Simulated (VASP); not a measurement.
Si: dielectric tensor with r2SCAN

The system is Si.

```xyz
2
Lattice="-0.0254 2.7239 2.7239 2.7239 -0.0254 2.7239 2.7239 2.7239 -0.0254" Properties=species:S:1:pos:R:3 pbc="T T T"
Si   -0.0031   -0.0031   -0.0031
Si    1.3587    1.3587    1.3587
```

This cell differs from its parent crystal: epitaxial 111 strain +1.0%.

| Quantity | Value |
| --- | --- |
| Program | VASP 6.6.1 |
| Task | dielectric tensor |
| Functional | r2SCAN |
| Potentials or basis | VASP PAW PBE potentials, release 64 (Si) |
| Cutoff | 520 eV |
| k mesh | 6 × 6 × 6 |
| Occupations | gaussian, width 0.01 eV |
| Spin | no spin polarisation |
| Dipole correction | no |
| Further INCAR settings | ALGO = Normal; EDIFF = 1e-08 |

* Band gap on the k mesh: 0.81 eV (least direct gap 2.61 eV)
* Electronic dielectric tensor (diagonal): 11.28
* Born charges (mean of the diagonal): Si +0.00 e

Levels at points of the mesh, in eV from the valence-band top:
| k point | band 1 | band 2 | band 3 | band 4 | band 5 | band 6 | band 7 | band 8 |
| --- | --- | --- | --- | --- | --- | --- | --- | --- |
| (0.00, 0.00, 0.00) | -12.44 | -0.12 | -0.12 | 0.00 | 2.61 | 2.61 | 2.74 | 3.66 |
| (0.50, 0.00, 0.00) | -10.07 | -7.24 | -1.33 | -1.28 | 1.76 | 3.49 | 3.58 | 8.25 |
| (0.50, 0.50, 0.00) | -8.18 | -8.14 | -3.09 | -2.97 | 0.81 | 0.95 | 10.54 | 10.61 |
| (0.50, 0.50, 0.50) | -9.97 | -7.22 | -1.41 | -1.41 | 1.56 | 3.45 | 3.45 | 8.10 |

Electronic dielectric tensor:
```
11.28 -0.05 -0.05
-0.05 11.28 -0.05
-0.05 -0.05 11.28
```

Born effective charge tensors (e):
atom 1, Si
```
0.00 0.00 0.00
0.00 0.00 0.00
0.00 0.00 0.00
```
atom 2, Si
```
0.00 0.00 0.00
0.00 0.00 0.00
0.00 0.00 0.00
```

Dipole moments of the cell (e·Å, modulo the quantum; the electronic one includes what the last applied field induces): ionic 5.422, 5.422, 5.422; electronic 0.000, 0.000, 0.023

Wall time 34 min on 1 thread of Intel Xeon 8259CL (shared host), peak memory 0.24 GiB.

Caveat: the cell differs from its parent crystal (epitaxial 111 strain +1.0%). A k mesh can miss the band edges.

Refining the calculation:

The output of the VASP run above holds a warning:

```
One or more components of EFIELD_PEAD are too large for comfort. In
all probability, you are too near to the onset of Zener tunneling.
Possible SOLUTIONS:
) Choose a smaller electric field.
) Use a less dense grid of k-points.
```

The finite field is too strong for this gap and k mesh. Near the onset of Zener tunnelling the polarised state is no longer stable, and the response needn't be linear. A weaker field also needs a tight EDIFF, as the signal shrinks with it.

The run was repeated with this line in the INCAR, all else as before:

```
EFIELD_PEAD = 0.002 0.002 0.002
```

The warning no longer appears.

|  | first run | second run |
| --- | --- | --- |
| electronic dielectric constant, mean of the diagonal | 11.28 | 11.33 |

Here the values hardly move, which could only be known by checking.

Both runs used VASP 6.6.1, the later one in a build with local bug fixes. The second took 5.2 min on one core of an Intel Xeon 6975P-C, on a shared host.

The run was launched with:

```sh
cat potpaw_PBE.64/Si/POTCAR > POTCAR
mpirun -np 1 vasp_std > vasp.out
```
